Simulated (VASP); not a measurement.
# Vacuum and the quasiparticle gap of a sheet of ZrSeS, part 5 of 5

How does the G0W0 gap of a single sheet of ZrSeS depend on the vacuum between its repeats?

VASP 6.6.1, plane waves and PAW; the level of theory is named at each step.

So far, quasiparticle gap on the mesh (eV): step 5 (G0W0, box 11 Å, bands in the sums 328) 2.58; step 8 (G0W0, box 12.5 Å, bands in the sums 376, height 12.5) 2.63; step 11 (G0W0, box 14 Å, bands in the sums 416, height 14) 2.67.

## 14. G0W0, box 18 Å, bands in the sums 536, height 18

This step: G0W0 on PBE; plane waves and PAW (Zr_sv_GW, S_GW, Se_GW) (VASP 6.6.1).

INCAR reads:

```
SYSTEM = ZrSeS
PREC = Accurate
ENCUT = 370
ISMEAR = 0
SIGMA = 0.01
LREAL = .FALSE.
GGA = PE
NBANDS = 536
LASPH = .TRUE.
ALGO = EVGW0
NELMGW = 1
ENCUTGW = 90
NOMEGA = 48
PRECFOCK = Fast
NBANDSGW = 24
LWAVE = .FALSE.
LCHARG = .FALSE.
```

POSCAR reads:

```
ZrSeS
1.0
    4.1993936900      0.0000000000      0.0000000000
   -2.0996968450      3.6367816160      0.0000000000
    0.0000000000      0.0000000000     18.0000000000
Zr S Se
1 1 1
Direct
    0.0000000000      0.0000000000      0.5053503598
    0.3333333333      0.6666666667      0.5681376357
    0.6666666667      0.3333333333      0.4265120045
```

KPOINTS reads:

```
Automatic mesh
0
Gamma
9 9 1
0 0 0
```

Potentials, in the order of the species: Zr_sv_GW, S_GW and Se_GW (PBE family, release 64).

Run with:

```bash
$ mpirun -np 8 vasp_std
```

Output:

```text
[banner, memory and clock lines left out]
running    8 mpi-ranks, on    1 nodes
[...]
[... a notice as in an earlier step ...]

 [... a notice as in an earlier step ...]

 LDA part: xc-table for (Slater+PW92), standard interpolation
 found WAVECAR, reading the header
 POSCAR, INCAR and KPOINTS ok, starting setup
[...]
reading WAVECAR
 the WAVECAR file was read successfully
 initial charge from wavefunction
 available memory per node:     92.82 GB, setting MAXMEM to     95047

 The Fermi energy was updated, please check that it is located mid-gap
 values below the HOMO (VB) or above the LUMO (CB) will cause erroneous energies
 E-fermi :  -2.7686

 calculate exact exchange contribution
 the WAVEDER file was read successfully
 [... a notice as in an earlier step ...]

energies w=
    0.000    0.000    0.730    0.000    1.456    0.000    2.178    0.000
    2.891    0.000    3.594    0.000    4.286    0.000    4.966    0.000
    5.633    0.000    6.288    0.000    6.931    0.000    7.564    0.000
[...]
total number of BLAS operations      37656.56 Gflops
NQ=   8    0.3333    0.1111    0.0000,
|.........|.........|.........|.........|.........|.........|.........|.........
[... 15 lines left out ...]
|.........|.........|.........|.........|.........|.........|.........|.........
 performed      29788000 updates of chi_q(r,r)
 total number of BLAS operations      67731.38 Gflops
 resolving degeneracies of screened two electron integrals

 calculate QP shifts <psi_nk| G(iteration)W_0 |psi_nk>: iteration 1
 entering main loop
```

Wall time 22 min (8 MPI ranks of AMD EPYC 7R43, shared host); peak memory 8.3 GiB.

Parts of OUTCAR (step 14):

```text
 QP shifts <psi_nk| G(iteration)W_0 |psi_nk>: iteration 1
 for sc-GW calculations column KS-energies equals QP-energies in previous step
 and V_xc(KS)=  KS-energies - (<T + V_ion + V_H > + <T+V_H+V_ion>^1  + <V_x>^1)
 k-point   1 :       0.0000    0.0000    0.0000
  band No.  KS-energies  QP-energies   sigma(KS)   V_xc(KS)     V^pw_x(r,r')   Z            occupation Imag(sigma)
    ...
      9      -6.2002      -7.0086     -12.6682     -11.5453     -15.0188       0.7199       2.0000       0.6237
     10      -3.6990      -4.4621     -12.2671     -11.2212     -13.7219       0.7296       2.0000       0.3258
     11      -3.5784      -4.2452     -13.4657     -12.5587     -14.6544       0.7351       2.0000       0.2475
     12      -3.5784      -4.2452     -13.4657     -12.5587     -14.6544       0.7351       2.0000       0.2475
     13      -2.1691      -1.3239     -12.2318     -13.4012      -7.9615       0.7228       0.0000      -0.3618
     14      -2.1691      -1.3239     -12.2318     -13.4012      -7.9615       0.7228       0.0000      -0.3618
     15      -1.1425      -0.3405     -11.5889     -12.7094      -6.9581       0.7159       0.0000      -0.4807
     16       1.3927       1.8258      -6.0266      -6.5622      -3.0594       0.8087       0.0000      -0.3273
    ...

[... 1 part as in an earlier step ...]

[... 2 further parts left out ...]
[key lines of the parts left out:]
E-fermi :  -2.7686
```

The gap is now 2.744 eV, +161 meV against the lowest cell. Of the change against the lowest cell, +0 meV is already in the starting gap. The sheet keeps a typed, unrelaxed lattice constant, and the Coulomb interaction between its repeats isn't cut. Spin-orbit coupling is left out. VASP warns that the automatic setting of its frequency mesh failed and advises more k points, so the value is in doubt.

## 15. Ground state with more vacuum, box 23 Å, height 23

This step: PBE; plane waves and PAW (Zr_sv_GW, S_GW, Se_GW) (VASP 6.6.1).

The cell is made 23 Å high around the same sheet, and the chain is run again; the band count grows with the volume, so that the sums reach the same energy.

INCAR reads:

```
SYSTEM = ZrSeS
PREC = Accurate
ENCUT = 370
EDIFF = 1E-08
NELM = 100
ISMEAR = 0
SIGMA = 0.01
LREAL = .FALSE.
ALGO = Normal
GGA = PE
NBANDS = 18
LASPH = .TRUE.
LORBIT = 11
LWAVE = .TRUE.
LCHARG = .FALSE.
KPAR = 8
```

POSCAR reads:

```
ZrSeS
1.0
    4.1993936900      0.0000000000      0.0000000000
   -2.0996968450      3.6367816160      0.0000000000
    0.0000000000      0.0000000000     23.0000000000
Zr S Se
1 1 1
Direct
    0.0000000000      0.0000000000      0.5041872381
    0.3333333333      0.6666666667      0.5533251062
    0.6666666667      0.3333333333      0.4424876557
```

KPOINTS is that of step 14.

Run with:

```bash
$ mpirun -np 8 vasp_std
```

Output:

```text
[... set-up lines as in an earlier step ...]
 entering main loop
       N       E                     dE             d eps       ncg     rms          rms(c)
DAV:   1     0.186213109316E+03    0.18621E+03   -0.81971E+03   536   0.734E+02
DAV:   2    -0.476251584477E+01   -0.19098E+03   -0.18712E+03   696   0.234E+02
DAV:   3    -0.257927416225E+02   -0.21030E+02   -0.21002E+02   612   0.830E+01
DAV:   4    -0.261702543901E+02   -0.37751E+00   -0.37713E+00   776   0.156E+01
[...]
DAV:  25    -0.215339014202E+02   -0.55977E-07   -0.23875E-10   448   0.746E-05    0.115E-05
DAV:  26    -0.215339014502E+02   -0.30059E-07   -0.80267E-11   388   0.581E-05    0.467E-06
DAV:  27    -0.215339014554E+02   -0.51309E-08    0.53999E-11   336   0.318E-05
   1 F= -.21533901E+02 E0= -.21533901E+02  d E =-.741800E-33
 writing wavefunctions
```

The job ended after 44 s (8 MPI ranks; peak memory 2.9 GiB; 5.7 min of CPU time).

Parts of OUTCAR (step 15):

```text
  Total       -5.8900636     -5.8900636     -0.0375089     -0.0000000      0.0000000      0.0000000
  in kB      -26.8657466    -26.8657466     -0.1710856     -0.0000000      0.0000000      0.0000000
  external PRESSURE =     -17.9675263 kB  Pullay stress =       0.0000000 kB

 POSITION                                       TOTAL-FORCE (eV/Angst)
 -----------------------------------------------------------------------------------
      0.00000      0.00000     11.59631        -0.000000      0.000000     -0.010174
     -0.00000      2.42452     12.72648        -0.000000      0.000000      0.010064
      2.09970      1.21226     10.17722         0.000000     -0.000000      0.000110
 -----------------------------------------------------------------------------------
    total drift:                               -0.000000      0.000000     -0.000603

  FREE ENERGIE OF THE ION-ELECTRON SYSTEM (eV)
  ---------------------------------------------------
  free  energy   TOTEN  =       -21.5339014554 eV

  energy  without entropy=      -21.5339014554  energy(sigma->0) =      -21.53390146

[... 1 part as in an earlier step ...]

[... 2 further parts left out ...]
[key lines of the parts left out:]
E-fermi :  -3.8965
```

## 16. Empty bands, box 23 Å, height 23

The empty bands are made again, for the run that follows.

INCAR reads:

```
SYSTEM = ZrSeS
PREC = Accurate
ENCUT = 370
ISMEAR = 0
SIGMA = 0.01
LREAL = .FALSE.
GGA = PE
NBANDS = 688
LASPH = .TRUE.
ALGO = Exact
NELM = 1
LWAVE = .TRUE.
LCHARG = .FALSE.
LOPTICS = .TRUE.
NEDOS = 1000
CSHIFT = 0.1
```

POSCAR is that of step 15.

KPOINTS is that of step 15.

Run with:

```bash
$ mpirun -np 8 vasp_std
```

Output:

```text
[banner, memory and clock lines left out]
running    8 mpi-ranks, on    1 nodes
[...]
[... a notice as in an earlier step ...]

 LDA part: xc-table for (Slater+PW92), standard interpolation
 found WAVECAR, reading the header
  number of bands has changed, file:    18 present:   688
  trying to continue reading WAVECAR, but it might fail
 POSCAR, INCAR and KPOINTS ok, starting setup
[...]
reading WAVECAR
 random initialization beyond band           18
 the WAVECAR file was read successfully
 initial charge from wavefunction
 entering main loop
       N       E                     dE             d eps       ncg     rms          rms(c)
DIA:   1    -0.215339014614E+02   -0.21534E+02    0.00000E+00     0   0.000E+00
   1 F= -.21533901E+02 E0= -.21533901E+02  d E =-.498111E-99
 writing wavefunctions
 optical routines
 imaginary and real dielectric function
 recalculating local potential from charge density
 direction            1
 direction            2
 direction            3
```

Run time: 16 min. Hardware: 8 MPI ranks; peak memory 11 GiB.

Parts of OUTCAR (step 16):

```text
  Total       -5.8900688     -5.8900688     -0.0375199     -0.0000000     -0.0000000      0.0000000
  in kB      -26.8657706    -26.8657706     -0.1711357     -0.0000000     -0.0000000      0.0000000
  external PRESSURE =     -17.9675589 kB  Pullay stress =       0.0000000 kB

 POSITION                                       TOTAL-FORCE (eV/Angst)
 -----------------------------------------------------------------------------------
      0.00000      0.00000     11.59631         0.000000     -0.000000     -0.010174
     -0.00000      2.42452     12.72648        -0.000000      0.000000      0.010063
      2.09970      1.21226     10.17722        -0.000000     -0.000000      0.000111
 -----------------------------------------------------------------------------------
    total drift:                               -0.000000      0.000000     -0.000604

  FREE ENERGIE OF THE ION-ELECTRON SYSTEM (eV)
  ---------------------------------------------------
  free  energy   TOTEN  =       -21.5339014614 eV

  energy  without entropy=      -21.5339014614  energy(sigma->0) =      -21.53390146

[... 1 part as in an earlier step ...]

[... 2 further parts left out ...]
[key lines of the parts left out:]
E-fermi :  -3.8307
```

WAVECAR now holds 688 bands for 24 electrons.

## 17. G0W0, box 23 Å, bands in the sums 688, height 23

This step: G0W0 on PBE; plane waves and PAW (Zr_sv_GW, S_GW, Se_GW) (VASP 6.6.1).

INCAR reads:

```
SYSTEM = ZrSeS
PREC = Accurate
ENCUT = 370
ISMEAR = 0
SIGMA = 0.01
LREAL = .FALSE.
GGA = PE
NBANDS = 688
LASPH = .TRUE.
ALGO = EVGW0
NELMGW = 1
ENCUTGW = 90
NOMEGA = 48
PRECFOCK = Fast
NBANDSGW = 24
LWAVE = .FALSE.
LCHARG = .FALSE.
```

POSCAR is that of step 16.

KPOINTS is that of step 16.

Run with:

```bash
$ mpirun -np 8 vasp_std
```

Output:

```text
[banner, memory and clock lines left out]
running    8 mpi-ranks, on    1 nodes
[...]
[... a notice as in an earlier step ...]

 [... a notice as in an earlier step ...]

 LDA part: xc-table for (Slater+PW92), standard interpolation
 found WAVECAR, reading the header
 POSCAR, INCAR and KPOINTS ok, starting setup
[...]
reading WAVECAR
 the WAVECAR file was read successfully
 initial charge from wavefunction
 available memory per node:     88.22 GB, setting MAXMEM to     90332

 The Fermi energy was updated, please check that it is located mid-gap
 values below the HOMO (VB) or above the LUMO (CB) will cause erroneous energies
 E-fermi :  -3.3798

 calculate exact exchange contribution
 the WAVEDER file was read successfully
 [... a notice as in an earlier step ...]

energies w=
    0.000    0.000    0.730    0.000    1.457    0.000    2.179    0.000
    2.892    0.000    3.596    0.000    4.288    0.000    4.968    0.000
    5.636    0.000    6.291    0.000    6.935    0.000    7.568    0.000
[...]
total number of BLAS operations      79333.57 Gflops
NQ=   8    0.3333    0.1111    0.0000,
|.........|.........|.........|.........|.........|.........|.........|.........
[... 3 lines left out ...]
|.........|.........|.........|.........|.........|.........|.........|.........
 performed      28864000 updates of chi_q(r,r)
 total number of BLAS operations     107118.85 Gflops
NQ=  10    0.2222    0.2222    0.0000,
|.........|.........|.........|.........|.........|.........|.........|.........
 performed      32258000 updates of chi_q(r,r)
 total number of BLAS operations     119639.45 Gflops
NQ=  11    0.3333    0.2222    0.0000,
|.........|.........|.........|.........|.........|.........|.........|.........
 performed      36247000 updates of chi_q(r,r)
 total number of BLAS operations     134745.14 Gflops
NQ=  12    0.3333    0.3333    0.0000,
|.........|.........|.........|.........|.........|.........|.........|.........
 performed      38320000 updates of chi_q(r,r)
 total number of BLAS operations     142169.98 Gflops
 resolving degeneracies of screened two electron integrals

 calculate QP shifts <psi_nk| G(iteration)W_0 |psi_nk>: iteration 1
 entering main loop
```

Elapsed: 34 min, on 8 MPI ranks; peak memory 12 GiB; 4.5 h of CPU time.

From OUTCAR (step 17):

```text
 QP shifts <psi_nk| G(iteration)W_0 |psi_nk>: iteration 1
 for sc-GW calculations column KS-energies equals QP-energies in previous step
 and V_xc(KS)=  KS-energies - (<T + V_ion + V_H > + <T+V_H+V_ion>^1  + <V_x>^1)
 k-point   1 :       0.0000    0.0000    0.0000
  band No.  KS-energies  QP-energies   sigma(KS)   V_xc(KS)     V^pw_x(r,r')   Z            occupation Imag(sigma)
    ...
      9      -6.8117      -7.6593     -12.7194     -11.5454     -15.0164       0.7219       2.0000       0.6196
     10      -4.3101      -5.1126     -12.3177     -11.2209     -13.7196       0.7317       2.0000       0.3216
     11      -4.1896      -4.8973     -13.5191     -12.5586     -14.6665       0.7369       2.0000       0.2451
     12      -4.1896      -4.8973     -13.5191     -12.5586     -14.6665       0.7369       2.0000       0.2451
     13      -2.7804      -1.9019     -12.1894     -13.4011      -7.9498       0.7250       0.0000      -0.3585
     14      -2.7804      -1.9019     -12.1894     -13.4011      -7.9498       0.7250       0.0000      -0.3585
     15      -1.7539      -0.9188     -11.5466     -12.7093      -6.9547       0.7182       0.0000      -0.4763
     16       0.7828       1.2540      -6.0134      -6.5941      -3.0789       0.8114       0.0000      -0.3238
    ...

[... 1 part as in an earlier step ...]

[... 2 further parts left out ...]
[key lines of the parts left out:]
E-fermi :  -3.3798
```

The gap is now 2.817 eV, +234 meV against the lowest cell. Of the change against the lowest cell, +0 meV is already in the starting gap. The sheet keeps a typed, unrelaxed lattice constant, and the Coulomb interaction between its repeats isn't cut. Spin-orbit coupling is left out. VASP warns that the automatic setting of its frequency mesh failed and advises more k points, so the value is in doubt.

## 18. Summary

This step: GW series: G0W0 on PBE; plane waves and PAW (VASP 6.6.1).

Derived from the runs above.

Gaps by cell height:

| cell height (Å) | bands | Kohn-Sham gap at PBE (eV) | quasiparticle gap (eV) | direct quasiparticle gap (eV) | cost (core minutes) |
| --- | --- | --- | --- | --- | --- |
| 11 | 328 | 1.199 | 2.583 | 2.756 | 95.21 |
| 12.5 | 376 | 1.2 | 2.628 | 2.802 | 127.1 |
| 14 | 416 | 1.2 | 2.665 | 2.841 | 171 |
| 18 | 536 | 1.199 | 2.744 | 2.921 | 233.2 |
| 23 | 688 | 1.199 | 2.817 | 2.995 | 399.3 |

## 19. What came out

- G0W0 on PBE, 328 bands, ENCUTGW 90 eV, NOMEGA 48, mesh 9×9×1: 1.199 → 2.583 eV

What this shows: G0W0 gives a quasiparticle gap of 2.583 eV on the mesh in the lowest cell, 1.38 eV over the PBE gap on the same mesh. On mesh and path the starting valence top lies at (0.121, 0.121) and the conduction bottom at Γ, so the starting gap is indirect. At the starting level the gap on the GW mesh lies within 20 meV of that on the path. From a height of 11 to 23 Å the starting gap changes by +0 meV and the G0W0 gap by +234 meV: the repeated sheets screen one another through the long-range Coulomb interaction, which isn't cut here. A line against one over the height, fitted to all points, misses them by up to 8 meV and gives 3.02 eV at infinite height. Fitted without the tallest cell, the line predicts 2.796 eV for it, against 2.817 eV computed. The in-plane mesh is fixed, and for a sheet its error grows with the height, so the extrapolated value isn't the converged gap of the free sheet. Bands, response cutoff and mesh weren't tested for convergence. Spin-orbit coupling is left out; with Zr and Se in the cell it can split or shift band edges, by an amount that depends on which atoms form them and isn't tested here. The in-plane lattice constant was typed and not relaxed; the sheet is stretched, by 6.2 N/m, and the gaps belong to that strained sheet. VASP warned that the automatic setting of its frequency mesh failed, and advised more k points, in all GW runs. Those values are in doubt. Not tabulated here, as repeats of values shown or as unfit to read for their mesh, reference level or band range: pressures of a box with vacuum or a charge (ground state, ground state with more vacuum, relaxation); gaps (empty bands, relaxation); eps2 curves (empty bands); eps1 curves and static values (empty bands).

## Going back to the frequency grid

One thing was left open. The log of the run of step 17 says:

```text
 -----------------------------------------------------------------------------
|                                                                             |
|           W    W    AA    RRRRR   N    N  II  N    N   GGGG   !!!           |
|           W    W   A  A   R    R  NN   N  II  NN   N  G    G  !!!           |
|           W    W  A    A  R    R  N N  N  II  N N  N  G       !!!           |
|           W WW W  AAAAAA  RRRRR   N  N N  II  N  N N  G  GGG   !            |
|           WW  WW  A    A  R   R   N   NN  II  N   NN  G    G                |
|           W    W  A    A  R    R  N    N  II  N    N   GGGG   !!!           |
|                                                                             |
|     Automatic setting of frequency mesh for GW failed. Frequency mesh       |
|     properly not suitable for determining QP energies. Consider             |
|     increasing number of kpoints.                                           |
|                                                                             |
 -----------------------------------------------------------------------------
```

The input set NOMEGA = 48 and nothing else about the grid, which reaches 156 eV with a spacing of 0.61 eV near 10 eV. Its first step, 0.73 eV, is too large beside a starting gap of 1.20 eV. The warning suggests more k points, but the grid itself can be refined on the same mesh. A coarse grid also brings a wide broadening, because the default CSHIFT goes as OMEGAMAX/NOMEGA, and that shifts the quasiparticle levels.

The rerun takes more frequencies, sets the end of the grid's dense part (OMEGAMAX), and fixes CSHIFT so that grid and broadening can be tested one at a time. After a fresh ground state and empty bands, the GW step runs with these changes:

```diff
-NOMEGA = 48
+NOMEGA = 384
+MAXMEM = 1400
+OMEGAMAX = 30
+CSHIFT = 0.2
```

MAXMEM only caps each rank's memory. Started by `mpirun -np 16 vasp_std`, it gives these band edges in OUTCAR:

```text
 k-point   6 :       0.1111    0.1111    0.0000
  band No.  KS-energies  QP-energies   sigma(KS)   V_xc(KS)     V^pw_x(r,r')   Z            occupation Imag(sigma)
    ...
     12      -3.9793      -4.5699     -12.8134     -11.9650     -14.2845       0.6960       2.0000       0.0484
    ...
 k-point   1 :       0.0000    0.0000    0.0000
  band No.  KS-energies  QP-energies   sigma(KS)   V_xc(KS)     V^pw_x(r,r')   Z            occupation Imag(sigma)
    ...
     13      -2.7804      -2.0841     -12.3944     -13.4011      -7.9498       0.6916       0.0000      -0.0826
```

One finer run alone wouldn't show convergence, so it is part of a series:

| run | NOMEGA | OMEGAMAX (eV) | CSHIFT (eV) | spacing near 10 eV (eV) | grid warning | gap (eV) | wall time |
| --- | --- | --- | --- | --- | --- | --- | --- |
| first run | 48 | default | default | 0.61 | yes | 2.817 | 34 min |
| the same again | 48 | default | default | 0.61 | yes | 2.817 | 19 min |
| test | 192 | 30 | 0.4 | 0.29 | no | 2.530 | 26 min |
| test | 192 | 30 | 0.2 | 0.29 | no | 2.481 | 26 min |
| rerun | 384 | 30 | 0.2 | 0.14 | no | 2.486 | 40 min |
| test | 384 | 30 | 0.1 | 0.14 | no | 2.474 | 39 min |

Doubling the grid from 192 to 384 points moves the gap by 5 meV, and the warning is gone. Halving the broadening from 0.4 to 0.2 eV moves it by 50 meV, and halving it again by 12 meV. The rerun is thus converged in the frequency integration to about 0.03 eV. Differences are taken before rounding. The first run was on 8 MPI ranks of AMD EPYC 7R43 (Zen 3), shared host. The new runs used another build of VASP 6.6.1, on 16 MPI ranks of AMD EPYC (Zen 3) in a virtual machine, shared host.

Each of these GW runs was repeated in this way:

| run | first gap (eV) | rerun (eV) | change (eV) | direct gap (eV) | NOMEGA | last doubling (eV) | wall time, on various hosts |
| --- | --- | --- | --- | --- | --- | --- | --- |
| G0W0 on PBE, 328 bands, third cell vector 11.000 Å | 2.583 | 2.326 | -0.257 | 2.756 → 2.527 | 48 → 384 | +0.007 | 9.1 min (8 ranks) → 7.4 min (8 ranks) |
| G0W0 on PBE, 376 bands, third cell vector 12.500 Å | 2.628 | 2.352 | -0.276 | 2.802 → 2.553 | 48 → 384 | +0.005 | 12 min (8 ranks) → 9.9 min (8 ranks) |
| G0W0 on PBE, 416 bands, third cell vector 14.000 Å | 2.665 | 2.376 | -0.289 | 2.841 → 2.579 | 48 → 384 | +0.005 | 16 min (8 ranks) → 10 min (16 ranks) |
| G0W0 on PBE, 536 bands, third cell vector 18.000 Å (step 14) | 2.744 | 2.430 | -0.314 | 2.921 → 2.634 | 48 → 384 | +0.005 | 22 min (8 ranks) → 28 min (8 ranks) |
| G0W0 on PBE, 688 bands, third cell vector 23.000 Å (step 17) | 2.817 | 2.486 | -0.331 | 2.995 → 2.691 | 48 → 384 | +0.005 | 34 min (8 ranks) → 40 min (16 ranks) |

The coarse grids put every gap too high, by 0.26 to 0.33 eV. The reruns' values replace them. The error isn't the same in every run: differences between these gaps change by up to 0.07 eV, so comparisons between the runs should be read from the reruns too. Any other number above that rests on the quasiparticle levels is still that of the coarse grid. The reruns keep the bands, response cutoff and k mesh of the first, so they say nothing about convergence in those.

[Lines on the potential files, build, host, timing and source positions are cut from VASP's logs without a mark.]

[Logs are printed without paths, hosts, clocks, repeated set-up lines and the standing remarks that a program may print on its own settings, such as how far it seeks lower states.]

[Hosts, paths, dates, database ids (printed as entryN), source tags and the programs' standing remarks are cut or masked in the printed files.]

[Pressures printed for these runs are not shown converged in the cutoff: they can be off by several GPa and have the wrong sign.]

[In band tables of VASP the shares of atoms and orbitals are scaled to a sum of 1 inside the atoms' spheres.]
